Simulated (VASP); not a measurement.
# Os (P6_3/mmc) in VASP: relaxation of cell and atoms with RPBE

Aim: the relaxation of cell and atoms of Os with RPBE.

Program: VASP 6.6.1. These are calculated values, not measurements. Logs are shortened: lines on timing, memory, paths and dates and some standing lists are left out, and cuts for length are marked.

### Step 1. The cell of the first run

It takes space group P6_3/mmc (No. 194, hexagonal). The conventional cell has a = 2.705 Å, b = 2.705 Å, c = 8.834 Å, α = 90.00°, β = 90.00°, γ = 120.00°. Within 3.6 Å of Os (site symmetry -3m) lie 12 Os at 2.70 Å. Within 3.6 Å of Os (site symmetry -6m2) lie 12 Os at 2.70 Å.

### Step 2. Relaxation of cell and atoms, RPBE

Input file INCAR:

```
SYSTEM = Os
ALGO = Normal
EDIFF = 1E-6
EDIFFG = -0.01
ENCUT = 600
GGA = RP
IBRION = 2
ISIF = 3
ISMEAR = -1
LASPH = .TRUE.
LCHARG = .FALSE.
LREAL = .FALSE.
LWAVE = .FALSE.
NELM = 60
NSW = 80
PREC = Accurate
SIGMA = 0.1
```

Input file KPOINTS:

```
k-points
0
G
  13 13 4
  0 0 0
```

Input file POSCAR:

```
Os
1.0
    2.7047363762      0.0000000000      0.0000000000
   -1.3523681881      2.3423704123      0.0000000000
    0.0000000000      0.0000000000      8.8336690046
Os
4
Direct
    0.0000000000      0.0000000000      0.0000000000
    0.0000000000      0.0000000000      0.5000000000
    0.3333333333      0.6666666667      0.2500000000
    0.6666666667      0.3333333333      0.7500000000
```

Potentials or basis: VASP PAW PBE potentials, release 64 (Os).

On the command line:

```sh
> cat potpaw_PBE.64/Os/POTCAR > POTCAR
> mpirun -np 1 vasp_std > vasp.out
```

OUTCAR:

```text
SYSTEM = Os
   EDIFF = 1E-6
   EDIFFG = -0.01
   ENCUT = 600
   GGA = RP
   IBRION = 2
   ISIF = 3
   ISMEAR = -1
   LASPH = .TRUE.
   LREAL = .FALSE.
   NELM = 60
   NSW = 80
   PREC = Accurate

 ion  position               nearest neighbor table
   1  0.000  0.000  0.000-   3 2.70   4 2.70   3 2.70   4 2.70   4 2.70   3 2.70
   2  0.000  0.000  0.500-   3 2.70   4 2.70   3 2.70   4 2.70   4 2.70   3 2.70
   3  0.333  0.667  0.250-   1 2.70   2 2.70   1 2.70   2 2.70   1 2.70   2 2.70
   4  0.667  0.333  0.750-   1 2.70   2 2.70   1 2.70   2 2.70   1 2.70   2 2.70

  LATTYP: Found a hexagonal cell.
 ALAT       =     2.7047363762
 C/A-ratio  =     3.2660000000

  Lattice vectors:

 A1 = (   2.7047363762,   0.0000000000,   0.0000000000)
 A2 = (  -1.3523681881,   2.3423704123,   0.0000000000)
 A3 = (   0.0000000000,   0.0000000000,   8.8336690046)

Analysis of symmetry for initial positions (statically):
=====================================================================
 Subroutine PRICEL returns:
 Original cell was already a primitive cell.

 Routine SETGRP: Setting up the symmetry group for a
 hexagonal supercell.

 Subroutine GETGRP returns: Found 24 space group operations
 (whereof 12 operations were pure point group operations)
 out of a pool of 24 trial point group operations.

The static configuration has the point symmetry D_3d.
 The point group associated with its full space group is D_6h.

Analysis of symmetry for dynamics (positions and initial velocities):
=====================================================================
 Subroutine PRICEL returns:
 Original cell was already a primitive cell.

 Routine SETGRP: Setting up the symmetry group for a
 hexagonal supercell.

 Subroutine GETGRP returns: Found 24 space group operations
 (whereof 12 operations were pure point group operations)
 out of a pool of 24 trial point group operations.

The dynamic configuration has the point symmetry D_3d.
 The point group associated with its full space group is D_6h.

 Subroutine INISYM returns: Found 24 space group operations
 (whereof 12 operations are pure point group operations),
 and found     1 'primitive' translations

----------------------------------------------------------------------------------------

                                     Primitive cell

  volume of cell :      55.9657

  direct lattice vectors                    reciprocal lattice vectors
     2.704736376  0.000000000  0.000000000     0.369721799  0.213458980  0.000000000
    -1.352368188  2.342370412  0.000000000     0.000000000  0.426917961  0.000000000
     0.000000000  0.000000000  8.833669005     0.000000000  0.000000000  0.113203245

  length of vectors
     2.704736376  2.704736376  8.833669005     0.426917961  0.426917961  0.113203245

  position of ions in fractional coordinates (direct lattice)
     0.000000000  0.000000000  0.000000000
     0.000000000  0.000000000  0.500000000
     0.333333333  0.666666667  0.250000000
     0.666666667  0.333333333  0.750000000

  ion indices of the primitive-cell ions
   primitive index   ion index
                 1           1
                 2           2
                 3           3
                 4           4

----------------------------------------------------------------------------------------

 KPOINTS: k-points

Automatic generation of k-mesh.
 Grid dimensions read from file:
 generate k-points for:   13   13    4

 Generating k-lattice:

  Cartesian coordinates                     Fractional coordinates (reciprocal lattice)
     0.028440138  0.016419922  0.000000000     0.076923077  0.000000000  0.000000000
     0.000000000  0.032839843  0.000000000     0.000000000  0.076923077  0.000000000
     0.000000000  0.000000000  0.028300811     0.000000000  0.000000000  0.250000000

  Length of vectors
     0.032839843  0.032839843  0.028300811

  Shift w.r.t. Gamma in fractional coordinates (k-lattice)
     0.000000000  0.000000000  0.000000000

 Subroutine IBZKPT returns following result:
 ===========================================

 Found     63 irreducible k-points:

 Following reciprocal coordinates:
            Coordinates               Weight
  0.000000  0.000000  0.000000      1.000000
  0.076923 -0.000000  0.000000      6.000000
  0.153846  0.000000  0.000000      6.000000
  0.230769  0.000000  0.000000      6.000000
  0.307692  0.000000  0.000000      6.000000
  0.384615 -0.000000  0.000000      6.000000
[... 16 lines left out ...]
  0.076923 -0.000000  0.250000     12.000000
  0.153846  0.000000  0.250000     12.000000
 [... further k-points ...]
   k-points           NKPTS =     63   k-points in BZ     NKDIM =     63   number of bands    NBANDS=     20
   number of dos      NEDOS =    301   number of ions     NIONS =      4
   total plane-waves  NPLWV =  41472
   dimension x,y,z NGX =    24 NGY =   24 NGZ =   72
   dimension x,y,z NGXF=    48 NGYF=   48 NGZF=  144
   ions per type =               4
   NGX,Y,Z   is equivalent  to a cutoff of  14.75, 14.75, 13.55 a.u.
   NGXF,Y,Z  is equivalent  to a cutoff of  29.50, 29.50, 27.10 a.u.
 SYSTEM =  Os
   PREC   = accura    normal or accurate (medium, high low for compatibility)
   ISTART =      0    job   : 0-new  1-cont  2-samecut
   ICHARG =      2    charge: 1-file 2-atom 10-const
   ISPIN  =      1    spin polarized calculation?
   LNONCOLLINEAR =      F non collinear calculations
   LSORBIT =      F    spin-orbit coupling
   LASPH  =      T    aspherical Exc in radial PAW
   ENCUT  =  600.0 eV  44.10 Ry    6.64 a.u.   5.40  5.40 17.64*2*pi/ulx,y,z
   NELM   =     60;   NELMIN=  2; NELMDL= -5     # of ELM steps
   EDIFF  = 0.1E-05   stopping-criterion for ELM
   LREAL  =      F    real-space projection
   EDIFFG = -.1E-01   stopping-criterion for IOM
   NSW    =     80    number of steps for IOM
   IBRION =      2    ionic relax: 0-MD 1-quasi-New 2-CG
   NFREE  =      1    steps in history (QN), initial steepest desc. (CG)
   ISIF   =      3    stress and relaxation
   ISYM   =      2    0-nonsym 1-usesym 2-fastsym
   POTIM  = 0.5000    time-step for ionic-motion
   TEBEG  =    0.0;   TEEND  =   0.0 temperature during run
   PSTRESS=    0.0 pullay stress
   NELECT =      32.0000    total number of electrons
   NUPDOWN=      -1.0000    fix difference up-down
   EMIN   =  10.00;   EMAX   =-10.00  energy-range for DOS
   EFERMI =   0.00;   METHOD = LEGACY
   ISMEAR =    -1;   SIGMA  =   0.10  broadening in eV -4-tet -1-fermi 0-gaus
   EFERMI_NEDOS =   21; number of points for ismear=-14 and -15
   IALGO  =     38    algorithm
   IMIX   =      4    mixing-type and parameters
     AMIX     =   0.40;   BMIX     =  1.00
     AMIX_MAG =   1.60;   BMIX_MAG =  1.00
  volume/ion in A,a.u.               =      13.99        94.42
  Fermi-wavevector in a.u.,A,eV,Ry     =   1.358786  2.567733 25.120415  1.846298
  Thomas-Fermi vector in A             =   2.485589
   LORBIT       =      0    0 simple, 1 ext, 2 COOP (PROOUT), +10 PAW based schemes
   GGA     = RP    functional components
   LHFCALC =     F    Hartree Fock is set to
   AEXX    =    0.0000 exact exchange contribution
   IVDW    =     0    specifies the selected vdW correction
   LEPSILON=     F    determine dielectric tensor
   LRPA    =     F    only Hartree local field effects (RPA)
 conjugate gradient relaxation of ions
 non-spin polarized calculation
  energy-cutoff  :      600.00
  volume of cell :       55.97
 maximum number of plane-waves:      1908
 NGX is ok and might be reduce to    24
   NGX = 11   NGY = 11   NGZ = 35

--------------------------------------- Ionic step        1  -------------------------------------------

 number of electron      32.0000001 magnetization

 Free energy of the ion-electron system (eV)
  ---------------------------------------------------
  ext. energy  EPLUGINS =         0.00000000
  ---------------------------------------------------
  free energy    TOTEN  =       -41.94879765 eV

  energy without entropy =      -41.82308182  energy(sigma->0) =      -41.88593973

------------------------ aborting loop because EDIFF is reached ----------------------------------------

  FORCE on cell =-STRESS in cart. coord.  units (eV):
  Direction    XX          YY          ZZ          XY          YZ          ZX
  --------------------------------------------------------------------------------------
  -------------------------------------------------------------------------------------
  Total        6.1486351      6.1486351      2.6291182      0.0000000      0.0000000      0.0000000
  in kB      176.0222893    176.0222893     75.2660380      0.0000000      0.0000000      0.0000000
  external PRESSURE =     142.4368722 kB  Pullay stress =       0.0000000 kB

 VOLUME and BASIS-vectors are now :
 -----------------------------------------------------------------------------
  energy-cutoff  :      600.00
  volume of cell :       55.97
      direct lattice vectors                 reciprocal lattice vectors
     2.704736376  0.000000000  0.000000000     0.369721799  0.213458980  0.000000000
    -1.352368188  2.342370412  0.000000000     0.000000000  0.426917961  0.000000000
     0.000000000  0.000000000  8.833669005     0.000000000  0.000000000  0.113203245
[... 153 lines left out ...]
 POSITION                                       TOTAL-FORCE (eV/Angst)
 -----------------------------------------------------------------------------------
      0.00000      0.00000      0.00000        -0.000000      0.000000      0.000000
     -1.37924      2.38891      4.38350        -0.000000     -0.000000      0.000000
     -0.00000      1.59261      2.19175         0.000000     -0.000000     -0.000000
      1.37924      0.79630      6.57526         0.000000      0.000000      0.000000
 -----------------------------------------------------------------------------------
    total drift:                               -0.000000      0.000000      0.000000

  FREE ENERGIE OF THE ION-ELECTRON SYSTEM (eV)
  ---------------------------------------------------
  free  energy   TOTEN  =       -42.0444778020 eV

  energy  without entropy=      -41.9138404985  energy(sigma->0) =      -41.97915915

--------------------------------------- Ionic step        6  -------------------------------------------

 number of electron      32.0000001 magnetization

 Free energy of the ion-electron system (eV)
  ---------------------------------------------------
  ext. energy  EPLUGINS =         0.00000000
  ---------------------------------------------------
  free energy    TOTEN  =       -42.05127742 eV

  energy without entropy =      -41.91991155  energy(sigma->0) =      -41.98559448

 E-fermi :   9.0142     XC(G=0): -13.8288

 val. band max:        9.0078692107   @ k =   0.1538   0.0000   0.2500
 cond. band min:       9.0308220489   @ k =   0.0769   0.0769   0.2500
 fundamental gap:      0.0229528382
 Fermi energy:         9.0142272075

 k-point     1 :       0.0000    0.0000    0.0000
  band No.  band energies     occupation
      1      -1.5909      2.00000
      2       0.7150      2.00000
      3       0.7215      2.00000
      4       1.5553      2.00000
      5       5.5010      2.00000
      6       5.5329      2.00000
[... 12 lines left out ...]
     19       9.0317      0.91278
     20       9.0317      0.91278
[... 507 lines left out ...]
 k-point    24 :       0.1538    0.0000    0.2500
  band No.  band energies     occupation
      1      -0.5308      2.00000
      2       0.6709      2.00000
      3       2.1426      2.00000
      4       2.3624      2.00000
      5       4.7420      2.00000
      6       4.9689      2.00000
[... 12 lines left out ...]
     19       9.0079      1.03178
     20       9.2636      0.15261

 [... further k-points ...]

------------------------ aborting loop because EDIFF is reached ----------------------------------------

  FORCE on cell =-STRESS in cart. coord.  units (eV):
  Direction    XX          YY          ZZ          XY          YZ          ZX
  --------------------------------------------------------------------------------------
  -------------------------------------------------------------------------------------
  Total       -0.0020480     -0.0020480     -0.0038038     -0.0000000      0.0000000      0.0000000
  in kB       -0.0566647     -0.0566647     -0.1052453     -0.0000000      0.0000000      0.0000000
  external PRESSURE =      -0.0728582 kB  Pullay stress =       0.0000000 kB

 VOLUME and BASIS-vectors are now :
 -----------------------------------------------------------------------------
  energy-cutoff  :      600.00
  volume of cell :       57.91
      direct lattice vectors                 reciprocal lattice vectors
     2.751511171 -0.000000000 -0.000000000     0.363436649  0.209830247 -0.000000000
    -1.375755586  2.382878573  0.000000000     0.000000000  0.419660494 -0.000000000
    -0.000000000  0.000000000  8.831757555    -0.000000000 -0.000000000  0.113227746

 POSITION                                       TOTAL-FORCE (eV/Angst)
 -----------------------------------------------------------------------------------
      0.00000      0.00000      0.00000        -0.000000      0.000000     -0.000000
      0.00000      0.00000      4.41588        -0.000000     -0.000000     -0.000000
     -0.00000      1.58859      2.20794         0.000000     -0.000000     -0.000000
      1.37576      0.79429      6.62382        -0.000000      0.000000      0.000000
 -----------------------------------------------------------------------------------
    total drift:                               -0.000000      0.000000      0.000000

  FREE ENERGIE OF THE ION-ELECTRON SYSTEM (eV)
  ---------------------------------------------------
  free  energy   TOTEN  =       -42.0512774221 eV

  energy  without entropy=      -41.9199115476  energy(sigma->0) =      -41.98559448

 reached required accuracy - stopping structural energy minimisation
```

Run time: 4.5 min. Hardware: 1 thread of Intel Xeon Platinum 8259CL at 2.50GHz (Skylake/Cascade Lake), shared host; peak memory 0.24 GiB.

What came out:

```yaml
Free_energy: -42.0513 eV
Relaxed_volume: 14.48 Å³/atom
Relaxed_cell: a = 2.752 Å, b = 2.752 Å, c = 8.832 Å, α = 90.00°, β = 90.00°, γ = 120.00°
Space_group_after_relaxing_to_0.1_Å: P6_3/mmc (No. 194)
Energy_gained_by_relaxing: 25.6 meV/atom
Ionic_steps: 6
Pressure_after_relaxing: 0.0 GPa
```

The path:
```
step  energy change (eV)  largest force (eV/Å)  pressure (GPa)  volume (Å³)
   1              0.0000                0.0000           14.24        55.97
   2              1.1018                0.0000          -37.59        66.62
   3             -0.0965                0.0000           -1.72        58.16
   4             -0.0970                0.0000           -0.83        58.02
   5             -0.0957                0.0000            1.02        57.77
   6             -0.1025                0.0000           -0.01        57.91
```

Final structure:
```
Os
1.0
     2.75151    0.00000    0.00000
    -1.37576    2.38288    0.00000
     0.00000    0.00000    8.83176
Os
4
Direct
  0.00000 0.00000 0.00000
  0.00000 0.00000 0.50000
  0.33333 0.66667 0.25000
  0.66667 0.33333 0.75000
```

Levels at points of the mesh, in eV from the Fermi level:
| k point | band 14 | band 15 | band 16 | band 17 | band 18 | band 19 |
| --- | --- | --- | --- | --- | --- | --- |
| (0.00, 0.00, 0.00) | -2.36 | -2.36 | -0.81 | -0.81 | -0.13 | 0.02 |
| (0.00, 0.00, 0.50) | -2.70 | -1.94 | -1.94 | -0.32 | -0.32 | -0.32 |

Caveat: the highest band isn't always empty, so the run may have too few bands; the PAW data sets were made with another functional, which shifts forces and pressure a little; spin-orbit coupling is left out, which moves the levels of the heavy elements.

Follow-up:

The output of the VASP run above holds a warning:

```
Your highest band is occupied at some k-points! Unless you are
performing a calculation for an insulator or semiconductor, without
unoccupied bands, you have included TOO FEW BANDS!! Please increase
the parameter NBANDS in file INCAR to ensure that the highest band
is unoccupied at all k-points. It is always recommended to include
a few unoccupied bands to accelerate the convergence of
molecular-dynamics runs (even for insulators or semiconductors),
since the presence of unoccupied bands improves wavefunction
prediction and helps to suppress 'band-crossings'.
```

With 20 bands the highest one wasn't always empty. A run without an empty band can't tell whether further states should be occupied, and if they should, its results are off.

So the calculation was run again with this line in the INCAR, all else as before:

```
NBANDS = 28
```

The warning no longer appears.

|  | first run | second run |
| --- | --- | --- |
| energy per atom, σ → 0 (eV) | -10.4964 | -10.4964 |
| relaxed volume per atom (Å³) | 14.48 | 14.48 |
| relaxed length of the first cell vector (Å) | 2.752 | 2.751 |
| relaxed length of the third cell vector (Å) | 8.832 | 8.832 |

Here the values hardly move, which could only be known by checking.

Both runs used VASP 6.6.1, the later one in a build with local bug fixes. The second took 194 s on one core of an Intel Xeon 6975P-C, on a shared host.
